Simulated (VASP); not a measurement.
# MgAl2C2 (P-3m1): formation energy of the defect C_i (12-fold void), part 6 of 9

Wanted: what the defect C_i (12-fold void) costs in MgAl2C2 (P-3m1) and how the lattice relaxes round it. The start is a computed cell from the Materials Project.

VASP 6.6.1, plane waves and PAW; the level of theory is named at each step.

So far. Step 5 (Reference C): The run ended after 3 ionic steps, 0.007 eV below its first step, once forces and stress met EDIFFG = -0.02. Step 5 (Reference C): Energy at zero smearing: -19.26447 eV.

## (7) Going on with the relaxation

Level of this step: PBEsol; plane waves and PAW (Mg, Al, C) (VASP).

The relaxation goes on from where it stopped.

INCAR

```
SYSTEM = Mg18Al36C37
PREC = Normal
ENCUT = 400
EDIFF = 1E-05
NELM = 120
ISMEAR = 0
SIGMA = 0.05
LREAL = Auto
ALGO = Fast
GGA = PS
LORBIT = 11
LWAVE = True
LCHARG = .TRUE.
IBRION = 1
NSW = 50
ISIF = 2
EDIFFG = -0.03
POTIM = 0.3
MAXMIX = 40
ISYM = 0
```

POSCAR

```
Mg18Al36C37
1.0
   10.1295331515      0.0000000000      0.0000000000
   -5.0647665759      8.7724329060      0.0000000000
    0.0000000000      0.0000000000     11.5386279424
Mg Al C
18 36 37
Direct
    0.0067868614      0.0037594257      0.0009923898
    0.0008465906      0.9993497594      0.5029057600
[... 2 atom lines left out ...]
    0.9976337385      0.6602931744      0.0025410727
    0.0083446558      0.6698819693      0.5026378739
[... 2 atom lines left out ...]
    0.3316595430      0.3330523152      0.0024009591
    0.3207836655      0.3232194129      0.5007416028
    0.3316926858      0.6624245900      0.0005923194
    0.3373695301      0.6670675984      0.5028453791
    0.6582154320      0.9988585789      0.0030404778
    0.6765489511      0.9903001541      0.5024635497
    0.6668205879      0.3364219027      0.0065032948
    0.6755785046      0.3343165779      0.5020265797
    0.6676261454      0.6670838342      0.9886344928
    0.6643723265      0.6538949860      0.4995756088
[... 4 atom lines left out ...]
    0.2084338753      0.4352757018      0.1733121222
[... 4 atom lines left out ...]
    0.1131516953      0.8920167591      0.3291072024
[... 3 atom lines left out ...]
    0.4476118414      0.2341783286      0.3250540278
[... 2 atom lines left out ...]
    0.5649788697      0.4629189828      0.1737460689
    0.4332332261      0.5468193994      0.3261235974
[... 2 atom lines left out ...]
    0.5228582131      0.7654979626      0.1874776958
    0.4388817447      0.8955000181      0.3336885380
[... 2 atom lines left out ...]
    0.8854122963      0.1119958537      0.1708948759
[... 3 atom lines left out ...]
    0.8950261075      0.4398606947      0.1785748105
    0.7827177615      0.5521370238      0.3240696858
[... 2 atom lines left out ...]
    0.9025920763      0.7709262096      0.1743034617
    0.7603750100      0.8678147987      0.3325548632
[... 7 atom lines left out ...]
    0.2144506653      0.4356043867      0.3689478703
[... 2 atom lines left out ...]
    0.1214735497      0.8963192909      0.1378172188
[... 3 atom lines left out ...]
    0.4493465416      0.2366199093      0.1349613404
[... 3 atom lines left out ...]
    0.4280208704      0.5489874587      0.1388958428
    0.5605500951      0.4535494915      0.3658403701
    0.4423027944      0.5514610332      0.6329421696
    0.5546570333      0.4434553614      0.8654755012
    0.4434155377      0.8969386349      0.1350572407
    0.5372722794      0.7720402377      0.3723446574
[... 1 atom line left out ...]
    0.5557232136      0.7736651746      0.8632161669
[... 1 atom line left out ...]
    0.8770042407      0.0936819390      0.3563788366
[... 2 atom lines left out ...]
    0.7871692507      0.5486014830      0.1339934916
    0.8904622486      0.4389367763      0.3700017154
    0.7778762255      0.5535567501      0.6355751171
[... 1 atom line left out ...]
    0.8055089245      0.9104809040      0.0914339145
    0.8909739970      0.7754875325      0.3617759361
    0.7806548256      0.8889065904      0.6342466807
    0.8895928047      0.7747727460      0.8641628648
    0.7236397647      0.7937012272      0.1703860405
```

KPOINTS

```
Automatic mesh
0
Gamma
2 2 1
0 0 0
```

The projector-augmented-wave data sets are Mg, Al and C (PBE family, release 64).

Run with:

```bash
$ export OMP_NUM_THREADS=8
$ mpirun -np 1 vasp_std
```

Log:

```text
[... set-up lines as in an earlier step ...]
 entering main loop
       N       E                     dE             d eps       ncg     rms          rms(c)
DAV:   1     0.720137006781E+03    0.72014E+03   -0.10420E+05  1560   0.106E+03
DAV:   2    -0.499126952949E+03   -0.12193E+04   -0.11593E+04  1936   0.201E+02
DAV:   3    -0.608324463811E+03   -0.10920E+03   -0.10811E+03  1832   0.595E+01
DAV:   4    -0.611723274452E+03   -0.33988E+01   -0.33857E+01  1880   0.111E+01
[...]
RMM:  14    -0.537319788578E+03   -0.86971E-04   -0.10630E-03  1628   0.584E-02    0.127E-02
RMM:  15    -0.537319807971E+03   -0.19393E-04   -0.18874E-04  1666   0.249E-02    0.138E-02
RMM:  16    -0.537319809192E+03   -0.12212E-05   -0.31254E-05  1058   0.103E-02
   1 F= -.53731981E+03 E0= -.53730949E+03  d E =-.537320E+03
[... from here on, the cycles between the ionic steps are left out ...]
   2 F= -.53753294E+03 E0= -.53752320E+03  d E =-.213130E+00
   5 F= -.53806566E+03 E0= -.53805617E+03  d E =-.142628E+00
   9 F= -.53842417E+03 E0= -.53841454E+03  d E =-.183552E-01
  13 F= -.53860257E+03 E0= -.53859573E+03  d E =-.224764E-01
  17 F= -.53866395E+03 E0= -.53865495E+03  d E =-.324862E-01
  21 F= -.53864336E+03 E0= -.53863527E+03  d E =0.387126E-01
  25 F= -.53862464E+03 E0= -.53861726E+03  d E =-.821382E-02
  29 F= -.53863612E+03 E0= -.53862831E+03  d E =-.120077E-01
  33 F= -.53863327E+03 E0= -.53862565E+03  d E =0.549033E-02
  37 F= -.53863110E+03 E0= -.53862395E+03  d E =-.397197E-02
  41 F= -.53864896E+03 E0= -.53864114E+03  d E =0.135105E-03
  45 F= -.53864959E+03 E0= -.53864178E+03  d E =0.514140E-02
  49 F= -.53863046E+03 E0= -.53862382E+03  d E =0.110488E-01
  50 F= -.53862160E+03 E0= -.53861553E+03  d E =0.885268E-02
 BRION: g(F)=  0.364E-02 g(S)=  0.000E+00 retain N=  2 mean eig= 4.84
 eig:   2.865  6.810
 writing wavefunctions
```

It took 11 min on 1 × NVIDIA H100 80GB HBM3, 81559 MiB with 1 MPI rank of AMD EPYC 7R13 (Zen 3), shared host; peak memory 2 GiB.

From OUTCAR (step 7):

```text
 k-point     1 :       0.0000    0.0000    0.0000
  band No.  band energies     occupation
    ...
    143       6.5266      2.00000
    144       6.5384      2.00000
    145       6.5411      2.00000
    146       7.5144      1.99999
    147       7.6308      1.78990
    148       9.1466      0.00000
    149       9.1717      0.00000
    150       9.2980      0.00000
    151       9.3507      0.00000
    152       9.3656      0.00000
    ...

  Total        4.0083545      1.3452770      7.0215686      3.6595541     -2.6715763     -2.5948048
  in kB        6.2634418      2.1021256     10.9718806      5.7184074     -4.1745966     -4.0546336
  external PRESSURE =       6.4458160 kB  Pullay stress =       0.0000000 kB

 POSITION                                       TOTAL-FORCE (eV/Angst)
 -----------------------------------------------------------------------------------
      0.23608      0.12938     -0.08043         0.047245      0.003531      0.048799
     -5.06644      8.75236      5.80810        -0.013314     -0.008744     -0.005674
      8.44300      2.87669     11.53021        -0.007214      0.015604     -0.016833
     -1.67571      2.91118      5.77860        -0.001117     -0.019654      0.021799
      6.72213      5.84242      0.00006         0.018189     -0.016091     -0.018458
     -3.37444      5.84650      5.78684        -0.007909      0.004869      0.008737
     -1.66524      8.73286      0.02608         0.001490      0.002350     -0.003450
      3.34675     -0.00167      5.81873        -0.008970     -0.001534     -0.014930
      1.68703      2.93887      0.02450        -0.001091     -0.011103      0.005480
      1.68722      2.84804      5.80493        -0.012164      0.023357      0.018003
     -0.02676      5.82201     -0.00786         0.008806     -0.012575     -0.014909
      0.01656      5.83788      5.79873         0.011370      0.003463      0.013468
      1.61570      8.81094     -0.05351        -0.041899     -0.027049      0.053118
      1.66124      8.77295      5.83667         0.004399     -0.006859     -0.004104
[...]
-----------------------------------------------------------------------------------
    total drift:                               -0.012974     -0.005093     -0.017565

  FREE ENERGIE OF THE ION-ELECTRON SYSTEM (eV)
  ---------------------------------------------------
  free  energy   TOTEN  =      -538.6216043713 eV

  energy  without entropy=     -538.6094553285  energy(sigma->0) =     -538.61552985

[... 5 parts as in an earlier step ...]

[... 9 further parts left out ...]
[key lines of the parts left out:]
E-fermi :   7.6751
```

The relaxation used up its NSW steps before the forces met EDIFFG.

## (8) The defect cell, charge -1, spin collinear

This step: PBEsol, spin-polarised, with small moments to start from; plane waves and PAW (Mg, Al, C) (VASP 6.6.1).

This cell carries charge -1, set by NELECT and balanced by a uniform background.

INCAR

```
SYSTEM = Mg18Al36C37
PREC = Normal
ENCUT = 400
EDIFF = 1E-05
NELM = 120
ISMEAR = 0
SIGMA = 0.05
LREAL = Auto
ALGO = Fast
GGA = PS
NELECT = 293
ISPIN = 2
MAGMOM = 0 0 0 0 0 0 0 0 0 0 0 0 0 0 0 0 0 0 0 0 0 0 0 0 0 0 0 0 0 0 0 0 0 0 0.6 0 0 0 0 0 0 0 0 0 0 0 0 0.6 0 0 0.6 0 0 0 0 0 0 0 0 0 0 0 0 0 0 0 0 0 0 0 0 0 0 0 0 0 0 0 0 0 0 0 0 0 0 0 0 0 0 0 0.6
LORBIT = 11
LWAVE = True
LCHARG = .FALSE.
IBRION = 2
NSW = 50
ISIF = 2
EDIFFG = -0.03
POTIM = 0.4
MAXMIX = 40
ISYM = 0
```

POSCAR

```
Mg18Al36C37
1.0
   10.1295331515      0.0000000000      0.0000000000
   -5.0647665759      8.7724329060      0.0000000000
    0.0000000000      0.0000000000     11.5386279424
Mg Al C
18 36 37
Direct
    0.0000000000      0.0000000000      0.0000000000
    0.0000000000      0.0000000000      0.5000000000
[... 2 atom lines left out ...]
    0.0000000000      0.6666666700      0.0000000000
    0.0000000000      0.6666666700      0.5000000000
[... 2 atom lines left out ...]
    0.3333333300      0.3333333300      0.0000000000
    0.3333333300      0.3333333300      0.5000000000
    0.3333333300      0.6666666700      0.0000000000
    0.3333333300      0.6666666700      0.5000000000
    0.6666666700      0.0000000000      0.0000000000
    0.6666666700      0.0000000000      0.5000000000
    0.6666666700      0.3333333300      0.0000000000
    0.6666666700      0.3333333300      0.5000000000
    0.6699165900      0.6654845300      0.0022218900
    0.6680505200      0.6643833100      0.5004244300
[... 4 atom lines left out ...]
    0.2222222200      0.4444444400      0.1751338600
[... 4 atom lines left out ...]
    0.1111111100      0.8888888900      0.3248661400
[... 3 atom lines left out ...]
    0.4444444400      0.2222222200      0.3248661400
[... 2 atom lines left out ...]
    0.5510990600      0.4439826200      0.1731331500
    0.4406727300      0.5564394100      0.3233879300
[... 2 atom lines left out ...]
    0.5540235600      0.7777383400      0.1712719400
    0.4444444400      0.8888888900      0.3248661400
[... 2 atom lines left out ...]
    0.8888888900      0.1111111100      0.1751338600
[... 3 atom lines left out ...]
    0.8888888900      0.4444444400      0.1751338600
    0.7767968300      0.5536363700      0.3226103700
[... 2 atom lines left out ...]
    0.8904513100      0.7837989100      0.1756518200
    0.7810108200      0.8976176800      0.3240225300
[... 7 atom lines left out ...]
    0.2222222200      0.4444444400      0.3652076800
[... 2 atom lines left out ...]
    0.1111111100      0.8888888900      0.1347923200
[... 3 atom lines left out ...]
    0.4444444400      0.2222222200      0.1347923200
[... 3 atom lines left out ...]
    0.4396111100      0.5519887000      0.1354901900
    0.5588790900      0.4489669900      0.3651715000
    0.4444444400      0.5555555600      0.6347923200
    0.5555555600      0.4444444400      0.8652076800
    0.4444444400      0.8888888900      0.1347923200
    0.5535820600      0.7769701700      0.3699304500
[... 1 atom line left out ...]
    0.5555555600      0.7777777800      0.8652076800
[... 1 atom line left out ...]
    0.8888888900      0.1111111100      0.3652076800
[... 2 atom lines left out ...]
    0.7867260100      0.5552910500      0.1295490800
    0.8888888900      0.4444444400      0.3652076800
    0.7777777800      0.5555555600      0.6347923200
[... 1 atom line left out ...]
    0.7745062000      0.8895793800      0.1346913500
    0.8904710500      0.7746259700      0.3672999100
    0.7777777800      0.8888888900      0.6347923200
    0.8888888900      0.7777777800      0.8652076800
    0.6766091300      0.6702278500      0.2479683300
```

KPOINTS is that of step 7.

Log:

```text
[... set-up lines as in an earlier step ...]
 entering main loop
       N       E                     dE             d eps       ncg     rms          rms(c)
DAV:   1     0.736949815683E+03    0.73695E+03   -0.10438E+05  3128   0.106E+03
DAV:   2    -0.486880360975E+03   -0.12238E+04   -0.11648E+04  3880   0.202E+02
DAV:   3    -0.597020343242E+03   -0.11014E+03   -0.10899E+03  3720   0.592E+01
DAV:   4    -0.600467193485E+03   -0.34469E+01   -0.34327E+01  3760   0.111E+01
DAV:   5    -0.600578362637E+03   -0.11117E+00   -0.11105E+00  3832   0.204E+00BRMIX: very serious problems
 the old and the new charge density differ
 old charge density:   292.00000 new  292.99999
    0.416E+01
RMM:   6    -0.526328787660E+03    0.74250E+02   -0.24137E+02  3089   0.218E+01    0.140E+01
RMM:   7    -0.527733951095E+03   -0.14052E+01   -0.67564E+01  3098   0.132E+01    0.989E+00
RMM:   8    -0.527209033039E+03    0.52492E+00   -0.83457E+00  3089   0.528E+00    0.378E+00
RMM:   9    -0.526779759462E+03    0.42927E+00   -0.10077E+00  3096   0.198E+00    0.227E+00
[...]
RMM:  18    -0.526642370985E+03    0.49207E-04   -0.42079E-04  3121   0.327E-02    0.529E-02
RMM:  19    -0.526642345856E+03    0.25129E-04   -0.72634E-04  3100   0.388E-02    0.120E-02
RMM:  20    -0.526642353425E+03   -0.75684E-05   -0.94813E-05  2996   0.197E-02
   1 F= -.52664235E+03 E0= -.52663888E+03  d E =-.526642E+03  mag=     1.5041
[... from here on, the cycles between the ionic steps are left out ...]
   2 F= -.52743148E+03 E0= -.52743000E+03  d E =-.789125E+00  mag=     1.5003
   5 F= -.52770232E+03 E0= -.52770048E+03  d E =-.236889E+00  mag=     1.4994
   9 F= -.52787184E+03 E0= -.52787154E+03  d E =-.808326E-01  mag=     1.0076
  13 F= -.52798622E+03 E0= -.52798622E+03  d E =-.598718E-01  mag=     1.0002
  17 F= -.52803358E+03 E0= -.52803358E+03  d E =-.174036E-01  mag=     0.9999
  21 F= -.52810453E+03 E0= -.52810453E+03  d E =-.542938E-01  mag=     0.9999
  25 F= -.52829741E+03 E0= -.52829741E+03  d E =-.247175E+00  mag=     1.0000
  29 F= -.52830481E+03 E0= -.52830481E+03  d E =-.558859E-02  mag=     1.0001
  33 F= -.52838220E+03 E0= -.52838220E+03  d E =-.691194E-01  mag=     1.0000
  37 F= -.52860890E+03 E0= -.52860890E+03  d E =-.106582E+00  mag=     0.9998
  41 F= -.52883047E+03 E0= -.52883029E+03  d E =-.169212E+00  mag=     1.0000
  45 F= -.52903568E+03 E0= -.52903451E+03  d E =-.205208E+00  mag=     0.9998
  49 F= -.52934315E+03 E0= -.52934021E+03  d E =-.307471E+00  mag=     1.0000
  50 F= -.52952865E+03 E0= -.52952559E+03  d E =-.185493E+00  mag=     0.9999
 trial-energy change:   -0.185493  1 .order   -0.184741   -0.203642   -0.165841
 step:   1.5723(harm=  2.1303)  dis= 0.40043  next Energy=  -529.795214 (dE=-0.452E+00)
 writing wavefunctions
```

The job ended after 28 min (1 × NVIDIA H100 80GB HBM3, 81559 MiB with 1 MPI rank; peak memory 2.4 GiB).

OUTCAR, selected parts (step 8):

```text
 ion  position               nearest neighbor table
   1  0.000  0.000  0.000-  55 2.49  90 2.49  58 2.49  82 2.49  63 2.49  87 2.52  51 2.78  22 2.81
                            19 2.81  54 2.81  30 2.81  43 2.81  17 3.37   9 3.38   3 3.38   5 3.38
   2  0.000  0.000  0.500-  57 2.49  56 2.49  89 2.49  80 2.49  65 2.49  88 2.50  52 2.80  20 2.81
                            53 2.81  21 2.81  28 2.81  45 2.81  10 3.38   6 3.38   4 3.38   8 3.38
[... 5 lines left out ...]
                            50 2.81  26 2.81  47 2.81  51 2.84  17 3.34   7 3.38   1 3.38  11 3.38
   6  0.000  0.667  0.500-  88 2.45  65 2.49  85 2.49  64 2.49  61 2.49  84 2.49  28 2.81  29 2.81
                            24 2.81  53 2.81  49 2.81  48 2.83  18 3.35   8 3.38   2 3.38  12 3.38
   7  0.333  0.000  0.000-  66 2.49  67 2.49  63 2.49  75 2.49  58 2.49  70 2.49  27 2.81  34 2.81
                            30 2.81  42 2.81  19 2.81  31 2.81   5 3.38   9 3.38  11 3.38   1 3.38
   8  0.333  0.000  0.500-  64 2.49  69 2.49  65 2.49  77 2.49  56 2.49  68 2.49  29 2.81  32 2.81
[...]
90  0.889  0.778  0.865-  50 2.00  30 2.00  54 2.00  53 2.19  17 2.49   1 2.49   5 2.49
  91  0.677  0.670  0.248-  51 2.05  48 2.09  35 2.17  52 2.18  39 2.21  36 2.25  17 2.84

 spin component 1
 k-point     1 :       0.0000    0.0000    0.0000
[... 29 lines left out ...]
  Total       16.4186153      9.7742998     22.5168831      0.2353383     -1.7106140     -0.3332240
  in kB       25.6556755     15.2732895     35.1848093      0.3677388     -2.6730000     -0.5206947
  external PRESSURE =      25.3712581 kB  Pullay stress =       0.0000000 kB

 POSITION                                       TOTAL-FORCE (eV/Angst)
 -----------------------------------------------------------------------------------
     -0.00261      0.03728     11.50647         0.574131      0.413380     -0.487300
      0.10444      0.00471      5.85118        -0.262085     -0.152075     -0.157138
      8.42070      2.88503     11.52927        -0.037731      0.028263      0.061344
      8.44245      2.92172      5.79626        -0.002554     -0.013240     -0.123153
      6.76435      5.73063     11.51093         0.203113      0.085626     -0.127060
      6.73455      5.84539      5.77912         0.193146     -0.071946      0.094293
     -1.69611      8.73842      0.01118         0.058118     -0.001097      0.109766
     -1.66208      8.74360      5.83153        -0.071194      0.209923     -0.178805
      1.67604      2.93420      0.02762        -0.011016     -0.062750     -0.020128
      1.70447      2.94984      5.73177        -0.132634     -0.139393      0.208564
     -0.01251      5.74239     11.51793        -0.192430      0.053836     -0.144310
      0.06931      5.78068      5.74269        -0.260605      0.247914      0.327469
      6.75577      0.01694     11.51497        -0.607548      0.439236     -0.506851
      1.61889      8.74969      5.80421         0.229377     -0.092699      0.032574
[...]
-----------------------------------------------------------------------------------
    total drift:                                0.034090      0.006455     -0.029536

  FREE ENERGIE OF THE ION-ELECTRON SYSTEM (eV)
  ---------------------------------------------------
  free  energy   TOTEN  =      -529.5286452344 eV

  energy  without entropy=     -529.5225296554  energy(sigma->0) =     -529.52558744

 magnetization (x)
# of ion       s       p       d       tot
------------------------------------------
    1        0.000   0.001   0.002   0.003
    2       -0.000  -0.000   0.000  -0.000
    3        0.000  -0.000   0.000   0.000
    4        0.000   0.001   0.000   0.001
    5        0.000   0.000   0.000   0.000
    6        0.000   0.000   0.000   0.001
    7       -0.000   0.000   0.000   0.000
    8        0.000   0.000   0.000   0.000
    9        0.000   0.000   0.000   0.001
   10        0.000   0.000   0.000   0.000
   11       -0.000   0.000   0.000   0.000
   12        0.001   0.001   0.000   0.001
   13        0.000   0.001   0.002   0.003
[...]
--------------------------------------------------
tot          0.055   0.422   0.007   0.485

[... 4 parts as in an earlier step ...]

[... 12 further parts left out ...]
[key lines of the parts left out:]
E-fermi :   7.8444
```

Relaxation path (22 of 50):

| step | energy less that of the first step (eV) | largest force (eV/Å) |
| --- | --- | --- |
| 1 | 0.0000 | 2.2197 |
| 3 | -0.8231 | 0.8625 |
| 6 | -1.1254 | 0.2538 |
| 8 | -1.2043 | 0.2836 |
| 10 | -1.2560 | 0.4250 |
| 13 | -1.3439 | 0.1924 |
| 15 | -1.3738 | 0.1662 |
| 17 | -1.3912 | 0.2239 |
| 20 | -1.4193 | 0.5330 |
| 22 | -1.5735 | 1.2585 |
| 24 | -1.6313 | 1.2772 |
| 27 | -1.6609 | 1.0503 |
| 29 | -1.6625 | 0.9147 |
| 31 | -1.6783 | 0.8138 |
| 34 | -1.8025 | 0.6338 |
| 36 | -1.8920 | 0.6953 |
| 38 | -2.0189 | 0.6293 |
| 41 | -2.1881 | 0.9607 |
| 43 | -2.3668 | 1.2392 |
| 45 | -2.3933 | 1.7930 |
| 48 | -2.3649 | 3.0761 |
| 50 | -2.8863 | 1.6602 |

The atoms that moved most (Å):

```
atom      dx      dy      dz  length
 C91  -0.057   1.174  -0.731   1.384
 C87   0.041   0.129  -0.664   0.678
Al52   0.066  -0.274   0.245   0.373
 C88   0.098   0.006   0.289   0.305
Al51   0.155  -0.071  -0.131   0.215
Mg18  -0.066  -0.064   0.173   0.195
Mg17  -0.077   0.028  -0.157   0.177
 C76  -0.052  -0.031   0.160   0.171
```

The run used up its steps with a largest force of 1.66 eV/Å at its last finished step, so it is continued.

## Going back to the unfinished relaxation

The relaxation in step 7 stopped after 50 ionic steps without meeting its force threshold of 0.03 eV/Å, because NSW = 50 allowed no more. The sign is a missing line: its log doesn't end with «reached required accuracy». So its last structure isn't yet a minimum, and its CONTCAR becomes the POSCAR of a further run.

The new tries, beside the failed run:

| run | outcome | wall time |
| --- | --- | --- |
| first run | not converged after 50 ionic steps | 11 min |
| a restart from CONTCAR | converged after 200 ionic steps | 30 min |

The first run was on 1 × NVIDIA H100 80GB HBM3 with 1 MPI rank × 8 threads of AMD EPYC 7R13 (Zen 3), shared host. The rerun used another build of VASP 6.6.1, on 32 MPI ranks of AMD EPYC (Zen 4) in a virtual machine, shared host. The input that worked differs from the first in these lines:

```diff
-NSW = 50
+NSW = 200
```

Started by `mpirun -np 32 vasp_std`, it ends with:

```text
RMM:   3    -0.538919556586E+03   -0.83604E-05   -0.74419E-05  1378   0.174E-02
 199 F= -.53891956E+03 E0= -.53891932E+03  d E =-.521079E-03
 BRION: g(F)=  0.279E-03 g(S)=  0.000E+00 retain N=  1 mean eig= 1.13
 eig:   1.134
 bond charge predicted
       N       E                     dE             d eps       ncg     rms          rms(c)
DAV:   1    -0.538919605488E+03   -0.57262E-04   -0.24578E-03  1760   0.104E-01    0.126E-02
RMM:   2    -0.538919605111E+03    0.37671E-06   -0.50993E-05  1080   0.135E-02
 200 F= -.53891961E+03 E0= -.53891937E+03  d E =-.485253E-04
 BRION: g(F)=  0.239E-03 g(S)=  0.000E+00 retain N=  2 mean eig= 4.19
 eig:   0.971  7.412
 reached required accuracy - stopping structural energy minimisation
 writing wavefunctions
```

Among its results: energy -538.9194 eV; gap 0.189 eV; pressure 0.71 GPa. The further steps changed the free energy by -298.0 meV for the cell. Wherever the unfinished run's energy is used above, it is off by that much.

(Continued in part 7 of 9.)

[Lines on the potential files, build, host, timing and source positions are cut from VASP's logs without a mark.]

[Logs are printed without paths, hosts, clocks, repeated set-up lines and the standing remarks that a program may print on its own settings, such as how far it seeks lower states.]

[Hosts, paths, dates, database ids (printed as entryN), source tags and the programs' standing remarks are cut or masked in the printed files.]

[In band tables of VASP the shares of atoms and orbitals are scaled to a sum of 1 inside the atoms' spheres.]

[Runs that stopped without an error message from VASP are left out.]
